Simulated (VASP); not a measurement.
# A VASP study of CoCuAs2 (PBE + U): structure first, properties next, part 4 of 11

What structure does CoCuAs2 take at this level, and what are its properties? The cell is invented: it takes the structure of a Materials Project entry for CoNiAs2 (space group 164 there), with some of its atoms replaced by other elements, volume scaled by an estimate. It may not be a known or stable phase.

VASP 6.6.1, plane waves and PAW; the level of theory is named at each step.

Still holding for the runs below: The magnetic state follows from one typed start and may not be the lowest. The k-mesh is coarse for a metal. A U on the itinerant d states of such a compound is hard to justify; it moves the bands at the Fermi level and favours large moments.

So far, moment of the cell, from the last line of the log (μB): step 2 (rough relaxation of the start cell) -1.30; step 3 (full relaxation (PBE + U)) -1.00; step 4 (second relaxation) -0.998.

### 5. Single point with fields (PBE + U)

Level of this step: PBE, DFT+U (Co d 4.5 eV, Cu d 5 eV), spin-polarised from a ferrimagnetic start; plane waves and PAW (As, Cu, Co); invented cell (VASP).

A single point on the relaxed cell gives a clean self-consistent state, with density, ELF and potential written out.

INCAR reads:

```
SYSTEM = CoCuAs2
PREC = Accurate
ENCUT = 400
EDIFF = 1E-06
NELM = 100
ISMEAR = 0
SIGMA = 0.05
LREAL = .FALSE.
ALGO = Normal
GGA = PE
NBANDS = 23
ISPIN = 2
MAGMOM = 0 0 0.6 -2
LDAU = .TRUE.
LDAUTYPE = 2
LDAUL = -1 2 2
LDAUU = 0 5 4.5
LDAUJ = 0 0 0
LDAUPRINT = 1
LASPH = .TRUE.
LMAXMIX = 4
LORBIT = 11
LWAVE = .FALSE.
LCHARG = .TRUE.
ISIF = 2
LELF = .TRUE.
LVHAR = .TRUE.
```

POSCAR reads:

```
CoCuAs2
1.0
    3.7784642109      0.0000000000      0.0000000000
   -1.8892321054      3.2722461159      0.0000000000
    0.0000000000      0.0000000000      5.0028693376
As Cu Co
2 1 1
Direct
    0.6666666700      0.3333333300      0.2864389183
    0.3333333300      0.6666666700      0.7135610817
    0.0000000000      0.0000000000      0.0000000000
    0.0000000000      0.0000000000      0.5000000000
```

KPOINTS reads:

```
Automatic mesh
0
Gamma
6 6 4
0 0 0
```

PAW data sets: As, Cu and Co (PBE family, release 64).

Started as:

```sh
$ mpirun -np 2 vasp_std
```

The program printed:

```text
[banner, memory and clock lines left out]
running    2 mpi-ranks, on    1 nodes
 distrk:  each k-point on    2 cores,    1 groups
 distr:  one band on    1 cores,    2 groups

 POSCAR found type information on POSCAR AsCuCo
 POSCAR found :  3 types and       4 ions
 LDA part: xc-table for (Slater+PW92), standard interpolation
|                                                                             |
|           W    W    AA    RRRRR   N    N  II  N    N   GGGG   !!!           |
|           W    W   A  A   R    R  NN   N  II  NN   N  G    G  !!!           |
|           W    W  A    A  R    R  N N  N  II  N N  N  G       !!!           |
|           W WW W  AAAAAA  RRRRR   N  N N  II  N  N N  G  GGG   !            |
|           WW  WW  A    A  R   R   N   NN  II  N   NN  G    G                |
|           W    W  A    A  R    R  N    N  II  N    N   GGGG   !!!           |
|                                                                             |
|     The number of bands has been changed from the values supplied in [...]  |
|     The orbitals not found in the WAVECAR file will be initialized with     |
|     random numbers, which is usually adequate. For correlated               |
|     calculations, however, you should redo the groundstate calculation.     |
|     I found NBANDS = 23. Now, NBANDS = 24.                                  |
|                                                                             |

 POSCAR, INCAR and KPOINTS ok, starting setup
 FFT: planning ... GRIDC
 FFT: planning ... GRID_SOFT
 FFT: planning ... GRID
 WAVECAR not read
 entering main loop
       N       E                     dE             d eps       ncg     rms          rms(c)
DAV:   1     0.179901371261E+03    0.17990E+03   -0.11081E+04  2304   0.122E+03
DAV:   2    -0.352411385784E+01   -0.18343E+03   -0.17213E+03  2392   0.267E+02
DAV:   3    -0.153409070894E+02   -0.11817E+02   -0.11466E+02  2952   0.851E+01
DAV:   4    -0.156193299704E+02   -0.27842E+00   -0.27818E+00  2544   0.124E+01
DAV:   5    -0.156286454134E+02   -0.93154E-02   -0.93146E-02  3520   0.245E+00    0.121E+01
DAV:   6    -0.178310468818E+02   -0.22024E+01   -0.21529E+01  2584   0.813E+01    0.174E+01
DAV:   7    -0.150385832479E+02    0.27925E+01   -0.95029E+00  2752   0.640E+01    0.410E+00
DAV:   8    -0.150624529038E+02   -0.23870E-01   -0.14773E+00  3112   0.344E+01    0.248E+00
DAV:   9    -0.151095410659E+02   -0.47088E-01   -0.49954E-01  3840   0.175E+01    0.183E+00
DAV:  10    -0.151299042041E+02   -0.20363E-01   -0.83317E-02  3328   0.487E+00    0.998E-01
DAV:  11    -0.151499115367E+02   -0.20007E-01   -0.29148E-02  3928   0.233E+00    0.549E-01
DAV:  12    -0.151650882625E+02   -0.15177E-01   -0.39716E-02  3984   0.264E+00    0.258E-01
DAV:  13    -0.151692453028E+02   -0.41570E-02   -0.10232E-02  4064   0.104E+00    0.183E-01
DAV:  14    -0.151713287780E+02   -0.20835E-02   -0.85158E-03  3800   0.118E+00    0.797E-02
DAV:  15    -0.151719078123E+02   -0.57903E-03   -0.22704E-03  3432   0.337E-01    0.564E-02
DAV:  16    -0.151721792992E+02   -0.27149E-03   -0.60447E-04  3480   0.193E-01    0.501E-02
DAV:  17    -0.151725989380E+02   -0.41964E-03   -0.22333E-03  3528   0.379E-01    0.383E-02
DAV:  18    -0.151730534432E+02   -0.45451E-03   -0.40419E-03  3768   0.457E-01    0.369E-02
DAV:  19    -0.151735894323E+02   -0.53599E-03   -0.25303E-03  3880   0.368E-01    0.713E-02
DAV:  20    -0.151728721626E+02    0.71727E-03   -0.55163E-03  3368   0.591E-01    0.303E-02
DAV:  21    -0.151726264657E+02    0.24570E-03   -0.16571E-03  3696   0.311E-01    0.385E-02
DAV:  22    -0.151720985940E+02    0.52787E-03   -0.31759E-03  3704   0.421E-01    0.603E-02
DAV:  23    -0.151714156066E+02    0.68299E-03   -0.33696E-03  3904   0.418E-01    0.692E-02
DAV:  24    -0.151715477194E+02   -0.13211E-03   -0.13383E-04  3184   0.934E-02    0.681E-02
DAV:  25    -0.151716088717E+02   -0.61152E-04   -0.27120E-05  2792   0.376E-02    0.678E-02
DAV:  26    -0.151714212963E+02    0.18758E-03   -0.21950E-04  3176   0.118E-01    0.687E-02
DAV:  27    -0.151720505260E+02   -0.62923E-03   -0.28152E-03  3264   0.427E-01    0.583E-02
DAV:  28    -0.151729250045E+02   -0.87448E-03   -0.13817E-02  3528   0.932E-01    0.407E-02
DAV:  29    -0.151731806753E+02   -0.25567E-03   -0.99703E-04  3440   0.203E-01    0.467E-02
DAV:  30    -0.151733274861E+02   -0.14681E-03   -0.23083E-04  3792   0.116E-01    0.551E-02
DAV:  31    -0.151722191318E+02    0.11084E-02   -0.16661E-02  3296   0.106E+00    0.559E-02
DAV:  32    -0.151717930540E+02    0.42608E-03   -0.26083E-03  3704   0.371E-01    0.659E-02
DAV:  33    -0.151706472456E+02    0.11458E-02   -0.81809E-03  3400   0.693E-01    0.649E-02
DAV:  34    -0.151706662482E+02   -0.19003E-04   -0.28546E-04  2480   0.105E-01    0.608E-02
DAV:  35    -0.151705812284E+02    0.85020E-04   -0.68810E-05  3264   0.592E-02    0.586E-02
DAV:  36    -0.151705811842E+02    0.44269E-07   -0.25233E-06  2024   0.109E-02
   1 F= -.15170581E+02 E0= -.15169431E+02  d E =-.230090E-02  mag=    -0.9515
```

Wall time 66 s (2 MPI ranks of Intel Xeon 6975P-C (Granite Rapids), shared host); peak memory 0.32 GiB; 89 s of CPU time.

From OUTCAR (step 5):

```text
   k-points           NKPTS =     24   k-points in BZ     NKDIM =     24   number of bands    NBANDS=     24

   NELECT =      30.0000    total number of electrons

atom =   3  type =  2  l = 2

 onsite density matrix

spin component  1

  0.9338  0.0000 -0.0000 -0.0093 -0.0000
  0.0000  0.9500 -0.0000  0.0000 -0.0093
 -0.0000 -0.0000  0.9073  0.0000  0.0000
 -0.0093  0.0000  0.0000  0.9500 -0.0000
 -0.0000 -0.0093  0.0000 -0.0000  0.9338

spin component  2

  0.9393  0.0000 -0.0000 -0.0094 -0.0000
  0.0000  0.9375 -0.0000  0.0000 -0.0094
 -0.0000 -0.0000  0.9423  0.0000  0.0000
 -0.0094  0.0000  0.0000  0.9375 -0.0000
 -0.0000 -0.0094  0.0000 -0.0000  0.9393

 occupancies and eigenvectors

  o =  0.9073  v =  0.0000 -0.0000  1.0000  0.0000 -0.0000  0.0000  0.0000  0.0000  0.0000  0.0000      0.0000  0.0000  0.0000  0.0000  0.0000  0.0000  0.0000  0.0000  0.0000  0.0000
  o =  0.9289  v =  0.0000  0.0000  0.0000  0.0000  0.0000  0.6718 -0.0002  0.0000  0.7407 -0.0001      0.0000  0.0000  0.0000  0.0000  0.0000  0.0000  0.0000  0.0000  0.0000  0.0000
  o =  0.9289  v =  0.0000  0.0000  0.0000  0.0000  0.0000 -0.0001 -0.7407  0.0000 -0.0002 -0.6718      0.0000  0.0000  0.0000  0.0000  0.0000  0.0000  0.0000  0.0000  0.0000  0.0000
  o =  0.9296  v = -0.9106  0.0001  0.0000 -0.4134  0.0002  0.0000  0.0000  0.0000  0.0000  0.0000      0.0000  0.0000  0.0000  0.0000  0.0000  0.0000  0.0000  0.0000  0.0000  0.0000
  o =  0.9296  v =  0.0002  0.4134  0.0000  0.0001  0.9106  0.0000  0.0000  0.0000  0.0000  0.0000      0.0000  0.0000  0.0000  0.0000  0.0000  0.0000  0.0000  0.0000  0.0000  0.0000
  o =  0.9423  v =  0.0000  0.0000  0.0000  0.0000  0.0000  0.0000  0.0000  1.0000 -0.0000 -0.0000      0.0000  0.0000  0.0000  0.0000  0.0000  0.0000  0.0000  0.0000  0.0000  0.0000
  o =  0.9479  v =  0.0000  0.0000  0.0000  0.0000  0.0000  0.7407  0.0001 -0.0000 -0.6718 -0.0002      0.0000  0.0000  0.0000  0.0000  0.0000  0.0000  0.0000  0.0000  0.0000  0.0000
  o =  0.9479  v =  0.0000  0.0000  0.0000  0.0000  0.0000  0.0002 -0.6718  0.0000 -0.0001  0.7407      0.0000  0.0000  0.0000  0.0000  0.0000  0.0000  0.0000  0.0000  0.0000  0.0000
  o =  0.9542  v =  0.4134  0.0002 -0.0000 -0.9106 -0.0001  0.0000  0.0000  0.0000  0.0000  0.0000      0.0000  0.0000  0.0000  0.0000  0.0000  0.0000  0.0000  0.0000  0.0000  0.0000
  o =  0.9542  v =  0.0001 -0.9106  0.0000 -0.0002  0.4134  0.0000  0.0000  0.0000  0.0000  0.0000      0.0000  0.0000  0.0000  0.0000  0.0000  0.0000  0.0000  0.0000  0.0000  0.0000

atom =   4  type =  3  l = 2

 onsite density matrix

spin component  1

  0.7062 -0.0000 -0.0000  0.2533  0.0000
 -0.0000  0.5804  0.0000  0.0000  0.2533
 -0.0000  0.0000  0.5743 -0.0000  0.0000
  0.2533  0.0000 -0.0000  0.5804  0.0000
  0.0000  0.2533  0.0000  0.0000  0.7062

spin component  2

  0.8658 -0.0000 -0.0000  0.0455  0.0000
 -0.0000  0.8859  0.0000  0.0000  0.0455
 -0.0000  0.0000  0.9110 -0.0000  0.0000
  0.0455  0.0000 -0.0000  0.8859  0.0000
  0.0000  0.0455  0.0000  0.0000  0.8658

 occupancies and eigenvectors

  o =  0.3823  v =  0.6161  0.0002  0.0000 -0.7877 -0.0001  0.0000  0.0000  0.0000  0.0000  0.0000      0.0000  0.0000  0.0000  0.0000  0.0000  0.0000  0.0000  0.0000  0.0000  0.0000
  o =  0.3823  v = -0.0001  0.7877  0.0000  0.0002 -0.6161  0.0000  0.0000  0.0000  0.0000  0.0000      0.0000  0.0000  0.0000  0.0000  0.0000  0.0000  0.0000  0.0000  0.0000  0.0000
  o =  0.5743  v =  0.0000 -0.0000  1.0000  0.0000 -0.0000  0.0000  0.0000  0.0000  0.0000  0.0000      0.0000  0.0000  0.0000  0.0000  0.0000  0.0000  0.0000  0.0000  0.0000  0.0000
  o =  0.8293  v =  0.0000  0.0000  0.0000  0.0000  0.0000  0.7797  0.0001  0.0000 -0.6262 -0.0002      0.0000  0.0000  0.0000  0.0000  0.0000  0.0000  0.0000  0.0000  0.0000  0.0000
  o =  0.8293  v =  0.0000  0.0000  0.0000  0.0000  0.0000  0.0002 -0.6262 -0.0000 -0.0001  0.7797      0.0000  0.0000  0.0000  0.0000  0.0000  0.0000  0.0000  0.0000  0.0000  0.0000
  o =  0.9043  v = -0.7877  0.0001  0.0000 -0.6161  0.0002  0.0000  0.0000  0.0000  0.0000  0.0000      0.0000  0.0000  0.0000  0.0000  0.0000  0.0000  0.0000  0.0000  0.0000  0.0000
  o =  0.9043  v = -0.0002 -0.6161 -0.0000 -0.0001 -0.7877  0.0000  0.0000  0.0000  0.0000  0.0000      0.0000  0.0000  0.0000  0.0000  0.0000  0.0000  0.0000  0.0000  0.0000  0.0000
  o =  0.9110  v =  0.0000  0.0000  0.0000  0.0000  0.0000  0.0000 -0.0000  1.0000  0.0000 -0.0000      0.0000  0.0000  0.0000  0.0000  0.0000  0.0000  0.0000  0.0000  0.0000  0.0000
  o =  0.9224  v =  0.0000  0.0000  0.0000  0.0000  0.0000  0.6262 -0.0002 -0.0000  0.7797 -0.0001      0.0000  0.0000  0.0000  0.0000  0.0000  0.0000  0.0000  0.0000  0.0000  0.0000
  o =  0.9224  v =  0.0000  0.0000  0.0000  0.0000  0.0000  0.0001  0.7797  0.0000  0.0002  0.6262      0.0000  0.0000  0.0000  0.0000  0.0000  0.0000  0.0000  0.0000  0.0000  0.0000

 E-fermi :   6.7990

 spin component 1
 k-point     1 :       0.0000    0.0000    0.0000
  band No.  band energies     occupation
    ...
      8       2.7185      1.00000
      9       3.9285      1.00000
     10       3.9285      1.00000
     11       5.6833      1.00000
     12       5.6833      1.00000
     13       7.2259      0.00000
     14       7.2259      0.00000
     15       7.3621      0.00000
     16       8.8976      0.00000
     17      10.0365      0.00000
    ...

 k-point     2 :       0.1667    0.0000    0.0000
  band No.  band energies     occupation
    ...
     10       3.9698      1.00000
     11       5.4172      1.00000
     12       5.5485      1.00000
     13       5.6185      1.00000
     14       6.6793      0.99965
     15       7.3052      0.00000
     16       8.9583      0.00000
     17       9.4439      0.00000
     18      10.4095      0.00000
     19      11.9542      0.00000
    ...

  Total        0.1969993      0.1969994      0.2267353      0.0000000     -0.0000000      0.0000000
  in kB        5.1026400      5.1026404      5.8728558      0.0000000     -0.0000000      0.0000000
  external PRESSURE =       5.3593787 kB  Pullay stress =       0.0000000 kB

 POSITION                                       TOTAL-FORCE (eV/Angst)
 -----------------------------------------------------------------------------------
      1.88923      1.09075      1.43302        -0.000000      0.000000      0.014799
     -0.00000      2.18150      3.56985         0.000000     -0.000000     -0.014799
      0.00000      0.00000      0.00000         0.000000      0.000000      0.000000
      0.00000      0.00000      2.50143         0.000000      0.000000      0.000000
 -----------------------------------------------------------------------------------
    total drift:                               -0.000000      0.000000      0.000000

  FREE ENERGIE OF THE ION-ELECTRON SYSTEM (eV)
  ---------------------------------------------------
  free  energy   TOTEN  =       -15.1705811842 eV

  energy  without entropy=      -15.1682802874  energy(sigma->0) =      -15.16943074

 magnetization (x)
# of ion       s       p       d       tot
------------------------------------------
    1       -0.007   0.092   0.001   0.086
    2       -0.007   0.092   0.001   0.086
    3        0.001   0.022  -0.020   0.004
    4       -0.006  -0.010  -1.266  -1.281
--------------------------------------------------
tot         -0.019   0.196  -1.282  -1.105

[... 4 parts as in an earlier step ...]

[... 17 further parts left out ...]
```

With spin, VASP writes an ELF for each channel.

This step gave:

```
SCF cycles                                        : 36
bands                                             : 24
Fermi energy                                      : 6.799 eV
pressure                                          : 0.5359 GPa
moment of the cell, from the last line of the log : -0.9515 μB
```

Spin moment in the PAW sphere by atom:

```tsv
atom	spin moment in the PAW sphere (μB)
As1	0.09
As2	0.09
Cu3	0.00
Co4	-1.28
```

Valence electrons inside each PAW sphere by angular momentum. Sphere charges, by row:

```tsv
atom	s (e)	p (e)	d (e)	tot (e)
As1	1.25	1.412	0.059	2.721
As2	1.25	1.412	0.059	2.721
Cu3	0.389	0.339	9.351	10.08
Co4	0.43	0.51	7.529	8.468
```

Spin density in the ac plane at fractional y = 0.000, with atoms of Cu and Co within 0.2 Å of it.

Ten even steps from '0' (-1.7 e/Å³) to '9' (0.0 e/Å³), each cell a mean:
```
99999999999999
99999999999999
99999999999999
99999999999999
99999999999999
99999999999999
67999999999987
24799999999973
03799999999962
14799999999963
56899999999986
89999999999998
99999999999999
99999999999999
99999999999999
99999999999999
99999999999999
99999999999999
```
Columns run along a (3.8 Å), rows up along c (5.0 Å). Atoms in or near the plane, at fractional coordinates: Cu at (0.00, 0.00), Co at (0.00, 0.50).

Valence density in the ac plane at fractional y = 0.000, with atoms of Cu and Co within 0.2 Å of it. It is the smooth field of the valence electrons, not physical close to the nuclei.

Ten steps, logarithmic in the rise over the least value, from '_' (0 e/Å³) to '@' (16 e/Å³), each cell a mean:
```
@@%%**::..__________..--##%%
##**==::..__________..::++**
----::....__________....::--
............................
............................
--::::..................::::
++++--::..............::==++
####++::..............--**##
%%%%**--............::==**%%
%%##++--..............==**##
****==::..............::==**
----::..................::--
............................
............................
--::....................::::
**++--....__________..::==++
@@%%++::..__________..--**%%
@@@@**--..__________..==##@@
```
Columns run along a (3.8 Å), rows up along c (5.0 Å). Atoms in or near the plane, at fractional coordinates: Cu at (0.00, 0.00), Co at (0.00, 0.50).

ELF of up spins in the ac plane at fractional y = 0.000, with atoms of Cu and Co within 0.2 Å of it. It is the smooth field of the valence electrons, not physical close to the nuclei.

Ten even steps from '_' (0.00) to '@' (0.66), each cell a mean:
```
____..::::--------::::::..__
__..::::--====++====::::::..
::::::--==**######**==::::::
------++##%%@@@@@@%%**==----
----==**%%@@@@@@@@@@##++==--
::::--==##@@@@@@@@%%**==::::
__..::--++##%%%%%%##++--....
____..--==++******++--::____
______::--==========--::____
____..----++++++++==--::____
____..--==**######**==::..__
..::::==**%%@@@@@@%%**--::::
------++%%@@@@@@@@@@##++----
----==++##@@@@@@@@%%##++----
--::::--++##%%%%%%**++--::--
....::::--++++**++==--::::..
____..::::----------::::..__
____..::::::::::::::::::____
```
Columns run along a (3.8 Å), rows up along c (5.0 Å). Atoms in or near the plane, at fractional coordinates: Cu at (0.00, 0.00), Co at (0.00, 0.50).

In this run the pressure is 0.54 GPa, with stress components up to 0.59 GPa and forces up to 0.015 eV/Å, so either the cell is not fully relaxed at these settings or the loop stopped before the stress settled.

### Rerun: the electronic cycle stopped too early

The electronic cycle of the run in step 5 ended like this:

```text
DAV:  34    -0.151706662482E+02   -0.19003E-04   -0.28546E-04  2480   0.105E-01    0.608E-02
DAV:  35    -0.151705812284E+02    0.85020E-04   -0.68810E-05  3264   0.592E-02    0.586E-02
DAV:  36    -0.151705811842E+02    0.44269E-07   -0.25233E-06  2024   0.109E-02
```

It met EDIFF = 1e-06 eV while the density's residual, rms(c) in the last column, was still 0.0059. EDIFF only tests the change in energy from one step to the next, and that can pause while the density is still moving.

The rerun has a tighter EDIFF. Changes to INCAR:

```diff
-EDIFF = 1E-06
+EDIFF = 1E-09
-NELM = 100
+NELM = 300
```

Started by `mpirun -np 2 vasp_std`, it ends with:

```text
DAV: 115    -0.151699175429E+02   -0.23674E-08   -0.15570E-10  1184   0.115E-04    0.251E-05
DAV: 116    -0.151699175415E+02    0.14315E-08   -0.70358E-10  1200   0.248E-04    0.141E-05
DAV: 117    -0.151699175423E+02   -0.76352E-09   -0.69332E-11  1168   0.847E-05
   1 F= -.15169918E+02 E0= -.15168813E+02  d E =-.220849E-02  mag=    -1.0010
```

The runs side by side:

| run | EDIFF (eV) | last rms(c) | energy (eV) | pressure (GPa) | largest atomic moment (μB) | largest force (eV/Å) | wall time |
| --- | --- | --- | --- | --- | --- | --- | --- |
| first run | 1e-06 | 5.9e-03 | -15.1694 | 0.54 | 1.281 | 0.015 | 66 s |
| the same again | 1e-06 | 5.9e-03 | -15.1694 | 0.54 | 1.281 | 0.015 | 71 s |
| test | 1e-08 | 1.9e-05 | -15.1688 | -0.09 | 1.328 | 0.000 | 2.9 min |
| rerun | 1e-09 | 1.4e-06 | -15.1688 | -0.09 | 1.328 | 0.000 | 3.8 min |

The last step of the series changes these results by at most 0.0001 eV, 0.01 GPa, 0.001 μB and 0.001 eV/Å, which is about how well the rerun is converged in this setting. The first run was on 2 MPI ranks of Intel Xeon 6975P-C (Granite Rapids), shared host. The new runs used another build of VASP 6.6.1, on 2 MPI ranks of AMD EPYC (Zen 4) in a virtual machine, shared host.

The pressure goes from 0.54 to -0.09 GPa. The rerun also ends with another magnetic moment than the first run. Single force components change by up to 0.014 eV/Å. These values supersede the first ones. Other numbers and conclusions above still rest on the first settings, and may be off too.

(Part 4 of 11 ends here.)

[Lines on the potential files, build, host, timing and source positions are cut from VASP's logs without a mark.]

[Logs are printed without paths, hosts, clocks, repeated set-up lines and the standing remarks that a program may print on its own settings, such as how far it seeks lower states.]

[Hosts, paths, dates, database ids (printed as entryN), source tags and the programs' standing remarks are cut or masked in the printed files.]

[In band tables of VASP the shares of atoms and orbitals are scaled to a sum of 1 inside the atoms' spheres.]
